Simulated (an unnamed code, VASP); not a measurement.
# Cross-check of TiAl31P32 (Ti_Al) between VASP and the unnamed code, part 2 of 2

Aim: how closely do two programs agree when they are given the same cell, functional and k mesh? The cell is taken from a series of runs on this material, whose earlier steps may have relaxed, scaled, displaced or heated it; both programs get it as it stands.

VASP 6.6.1 and the unnamed code.

So far: The starting structure; the unnamed code: single point, HSE06.

In doubt: the hybrid run may have settled on a false gap or state (step 2), so the values of those runs are not to be relied on; a hybrid run on one k-point (step 2), which bears on gaps, levels and energies.

## 3. VASP: single point, HSE06

Level of this step: HSE06, spin-polarised from a ferromagnetic start; plane waves and PAW (Al, P, Ti_sv) (VASP).

The same cell, functional, mesh and smearing now go to VASP, with its own data sets.

Lines of VASP's logs that name or quote its potential files are left out.

The run reads the wave functions of an earlier VASP run, which isn't shown here.

Input file INCAR:

```
SYSTEM = TiAl31P32
PREC = Accurate
ENCUT = 400
EDIFF = 1E-06
NELM = 100
ISMEAR = -1
SIGMA = 0.01
LREAL = Auto
ALGO = Normal
LHFCALC = .TRUE.
AEXX = 0.25
GGA = PE
HFSCREEN = 0.208
LASPH = .TRUE.
NBANDS = 177
ISPIN = 2
MAGMOM = -0 0 -0 0 0 0 -0 0 -0 0 -0 0 0 0 -0 0 0 0 -0 0 0 0 -0 0 0 0 -0 0 0 -0 0 -0 -0 -0 -0.01 -0 0 0 0 0 -0 0 0 -0 -0 -0.01 -0 0 0 -0 0 -0 -0.01 -0 -0 -0.01 -0 -0 -0 0 0 0 -0 0.76
LMAXMIX = 4
PRECFOCK = Fast
LORBIT = 11
LWAVE = .FALSE.
LCHARG = .FALSE.
ISIF = 2
NUPDOWN = 1
```

Input file POSCAR:

```
TiAl31P32
1.0
   10.8674983406      0.0000000000      0.0000000000
    0.0000000000      0.0000000000    -10.8674983406
    0.0000000000     10.8674983406      0.0000000000
Al P Ti
31 32 1
Direct
    0.0001916877      0.0003520798      0.9997421071
    0.0005186196      0.2494234481      0.2497121775
    0.2509760481      0.9995801190      0.2505596839
    0.2501599825      0.2494102187      0.0000654611
    0.0002192125      0.0003572306      0.4997616374
    0.9999184848      0.2494325670      0.7498012508
    0.2510132706      0.0011377400      0.7489695901
    0.2496165994      0.2506923498      0.4995791856
    0.0002163369      0.5003600265      0.9997873990
    0.9999032928      0.7513053625      0.2497141378
    0.2466594658      0.5012733810      0.2462075637
    0.2501723572      0.7513001079      0.9994459612
    0.0001960086      0.5003469944      0.4997448196
    0.0005366624      0.7512799571      0.7497847175
    0.2466348309      0.4994434253      0.7533361732
    0.2495978103      0.7500319053      0.4999067208
    0.5002168818      0.0003590819      0.9997857399
    0.5000299766      0.2506853542      0.2491505413
    0.7494125261      0.0011453775      0.2505653871
    0.7502621170      0.2494313467      0.9994839022
    0.5001995565      0.0003530679      0.4997329532
    0.5003879264      0.2506404137      0.7503726293
    0.7494268172      0.9995766670      0.7489834701
    0.7508403560      0.2506375570      0.4999359182
    0.5001998850      0.5003476918      0.9997338276
    0.5003798405      0.7500273343      0.2491622550
    0.7537769141      0.4994524698      0.2462089798
    0.7502533224      0.7512883291      0.0000707022
    0.5000455072      0.7500632481      0.7503607724
    0.7538116935      0.5012688821      0.7533632229
    0.7508244693      0.7500603840      0.4995926598
    0.1255376633      0.1245771539      0.3748898052
    0.1235312645      0.3744241676      0.1230816652
    0.3753120520      0.1245542231      0.1250965376
    0.3695942983      0.3755217092      0.3691223730
    0.1254197403      0.1247908535      0.8745385194
    0.1243449004      0.3748521247      0.6251205866
    0.3759984014      0.1266607755      0.6239600430
    0.3748411082      0.3748258933      0.8756026186
    0.1243337752      0.6258709186      0.3743769874
    0.1254236138      0.8759232215      0.1249604088
    0.3748507506      0.6258692761      0.1238908145
    0.3759728295      0.8740471016      0.3755228368
    0.1235038646      0.6262903736      0.8764663986
    0.1255611520      0.8761558171      0.6246349541
    0.3695446103      0.6252358029      0.6304292963
    0.3753418948      0.8761718812      0.8744451839
    0.6244172146      0.1266741026      0.3755475432
    0.6255716499      0.3748641680      0.1238997179
    0.8749957246      0.1247877232      0.1249800759
    0.8760614104      0.3748301357      0.3743973518
    0.6250972311      0.1245544917      0.8744593033
    0.6309036664      0.3754762094      0.6304419045
    0.8749036789      0.1245405875      0.6246513550
    0.8769308948      0.3744250151      0.8764859132
    0.6308645933      0.6252115162      0.3691259908
    0.6250976887      0.8761448901      0.1251041744
    0.8769044477      0.6262954882      0.1230743246
    0.8748787671      0.8761705090      0.3748801505
    0.6255747366      0.6258741374      0.8756087318
    0.6244352944      0.8740769227      0.6239737797
    0.8760582448      0.6258631650      0.6251169336
    0.8749954989      0.8758976022      0.8745311415
    0.5002501483      0.5003625188      0.4998333094
```

Input file KPOINTS:

```
Automatic mesh
0
Gamma
1 1 1
0 0 0
```

PAW data sets: Al, P and Ti_sv (PBE family, release 64).

On the command line:

```bash
$ export OMP_NUM_THREADS=3
$ mpirun -np 1 vasp_gam
```

Numbers of over 12 decimals in the logs are rounded to 6 here.

What it wrote:

```text
[banner, memory and clock lines left out]
running    1 mpi-ranks, on    1 nodes
[...]
Offloading initialized ...    1 GPUs detected
[...]
LDA part: xc-table for (Slater+PW92), standard interpolation
 found WAVECAR, reading the header
 POSCAR, INCAR and KPOINTS ok, starting setup
[...]
reading WAVECAR
 the WAVECAR file was read successfully
 initial charge from wavefunction
 entering main loop
       N       E                     dE             d eps       ncg     rms          rms(c)
DAV:   1    -0.386156658216E+03   -0.38616E+03   -0.16023E+01   926   0.748E+00    0.464E+01
DAV:   2    -0.386226691636E+03   -0.70033E-01   -0.73804E-01   928   0.242E+00    0.320E+01
DAV:   3    -0.386237115833E+03   -0.10424E-01   -0.93328E-02   807   0.586E-01    0.197E+01
DAV:   4    -0.386228776785E+03    0.83390E-02   -0.16670E-02   936   0.407E-01    0.119E+01
[...]
DAV:   9    -0.386225786622E+03    0.19763E-04   -0.19576E-05   878   0.115E-02    0.760E-01
DAV:  10    -0.386225781028E+03    0.55935E-05   -0.86303E-06   872   0.617E-03    0.424E-01
DAV:  11    -0.386225781695E+03   -0.66698E-06   -0.26165E-06   694   0.401E-03
   1 F= -.38622578E+03 E0= -.38622578E+03  d E =-.188132E-11  mag=     1.0000
```

From OUTCAR (step 3):

```text
  FREE ENERGIE OF THE ION-ELECTRON SYSTEM (eV)
  ---------------------------------------------------
  free  energy   TOTEN  =      -386.2257816952 eV

  energy  without entropy=     -386.2257816952  energy(sigma->0) =     -386.22578170

 magnetization (x)
# of ion       s       p       d       tot
------------------------------------------
    1       -0.000  -0.000   0.000  -0.000
    2       -0.000  -0.000   0.000  -0.000
    3        0.000  -0.000   0.000   0.000
    4       -0.000  -0.000   0.000  -0.000
    5        0.001  -0.000   0.000   0.000
    6       -0.000  -0.000   0.000  -0.000
    7        0.000  -0.000   0.000   0.000
    8        0.001   0.001   0.000   0.002
    9        0.001  -0.000   0.000   0.001
   10       -0.000  -0.000   0.000  -0.000
   11        0.003   0.003   0.000   0.006
   12       -0.000  -0.000   0.000  -0.000
   13       -0.000  -0.000   0.000  -0.000
[...]
--------------------------------------------------
tot          0.021  -0.046   0.824   0.800

[... 1 further part left out ...]
```

The run ends at a pressure of 2.63 GPa, with forces up to 0.17 eV/Å.

## 4. Comparison

Known differences besides the potentials themselves: exact exchange at q = 0 is treated differently, which shows on coarse meshes; VASP keeps PBE cores, the unnamed code makes them for the functional; the cutoff is 420 eV in the unnamed code and 400 eV in VASP (PREC = Accurate, projectors in real space); VASP takes a coarser grid for exact exchange (PRECFOCK = Fast); site moments are counted in spheres of each program's own size. Total energies have different zeros and are not compared.

The two programs side by side:

```
                             quantity  unnamed  VASP  difference
total moment, fixed by the input (μB)    1.00  1.00        0.00
                  moment on Ti64 (μB)    0.76  0.84       -0.08
```

Forces on 7 of the 64 atoms, those with the largest forces and the largest differences (eV/Å; atoms numbered as in POSCAR):

```
atom         unnamed x, y, z           VASP x, y, z
Al11    0.006, 0.004, -0.145  0.000, -0.003, -0.059
Al27    -0.006, 0.005, 0.146  -0.001, -0.003, 0.060
Al30  -0.007, -0.007, -0.145  -0.002, 0.001, -0.058
 P35     0.174, 0.176, 0.334    0.043, 0.094, 0.134
 P46   0.175, -0.175, -0.335  0.043, -0.092, -0.134
 P53   -0.174, -0.173, 0.336  -0.043, -0.091, 0.136
 P56   -0.175, 0.175, -0.336  -0.043, 0.092, -0.136
```

The forces differ by 41 meV/Å r.m.s., which is 149.7 % of the r.m.s. force of 0.028 eV/Å (both taken over all components).

## 5. Summary of results

```
r.m.s. force difference (single point, HSE06) : 41 meV/Å
```

The r.m.s. force difference is 41 meV/Å (single point, HSE06), beyond the 12 meV/Å picked in this series as the mark of a large difference. What causes the difference of the single point, HSE06 pair stays open here. Such differences can come from data sets, numerical settings and the points named under the comparisons, not from the functional's error against experiment.

## Rerun: the electronic cycle stopped too early

The electronic cycle of VASP's single point in step 3 ended like this:

```text
DAV:   9    -0.386225786622E+03    0.19763E-04   -0.19576E-05   878   0.115E-02    0.760E-01
DAV:  10    -0.386225781028E+03    0.55935E-05   -0.86303E-06   872   0.617E-03    0.424E-01
DAV:  11    -0.386225781695E+03   -0.66698E-06   -0.26165E-06   694   0.401E-03
```

It met EDIFF = 1e-06 eV while the density's residual, rms(c) in the last column, was still 0.042. EDIFF only tests the change in energy from one step to the next, and that can pause while the density is still moving.

The rerun has a tighter EDIFF. It starts from fresh semilocal orbitals, as the first run did. Changes to INCAR:

```diff
-EDIFF = 1E-06
+EDIFF = 1E-09
-NELM = 100
+NELM = 300
```

VASP rounds the bands to 192 for these ranks. Started by `mpirun -np 32 vasp_gam`, it ends with:

```text
DAV: 211    -0.386179273430E+03   -0.12888E-08   -0.93719E-09   832   0.962E-05    0.249E-04
DAV: 212    -0.386179273432E+03   -0.13875E-08   -0.91363E-09   832   0.953E-05    0.245E-04
DAV: 213    -0.386179273432E+03   -0.80718E-10   -0.87427E-09   864   0.941E-05
   1 F= -.38617927E+03 E0= -.38617927E+03  d E =-.251958E-12  mag=     1.0000
```

Before and after:

| run | EDIFF (eV) | last rms(c) | energy (eV) | pressure (GPa) | largest atomic moment (μB) | largest force (eV/Å) |
| --- | --- | --- | --- | --- | --- | --- |
| first run | 1e-06 | 4.2e-02 | -386.2258 | 2.63 | 0.838 | 0.170 |
| the same again | 1e-06 | 4.3e-02 | -386.1792 | 2.63 | 0.835 | 0.419 |
| test | 1e-08 | 6.7e-05 | -386.1793 | 2.63 | 0.835 | 0.419 |
| rerun | 1e-09 | 2.4e-05 | -386.1793 | 2.63 | 0.835 | 0.419 |

The first run was on 1 × NVIDIA H100 80GB HBM3 (shared with other runs) with 1 MPI rank × 3 threads of AMD EPYC 7R13 (Zen 3), shared host. The new runs used another build of VASP 6.6.1, on 32 MPI ranks of AMD EPYC (Zen 4) in a virtual machine, shared host.

The largest force goes from 0.170 to 0.419 eV/Å (+146.9 %). Single force components change by up to 0.204 eV/Å.

The new values don't simply replace the first ones. The unchanged repeat already gives the new values, so the tighter EDIFF isn't what changes them. The same input has ended in two different electronic states, and the first run's is the lower.

The r.m.s. difference from the unnamed code's forces goes from 41 to 1 meV/Å.

[Lines on the potential files, build, host, timing and source positions are cut from VASP's logs without a mark.]

[Logs are printed without paths, hosts, clocks, repeated set-up lines and the standing remarks that a program may print on its own settings, such as how far it seeks lower states.]

[Hosts, paths, dates, database ids (printed as entryN), source tags and the programs' standing remarks are cut or masked in the printed files.]

[VASP runs that did not converge can be left out without a line of their own.]
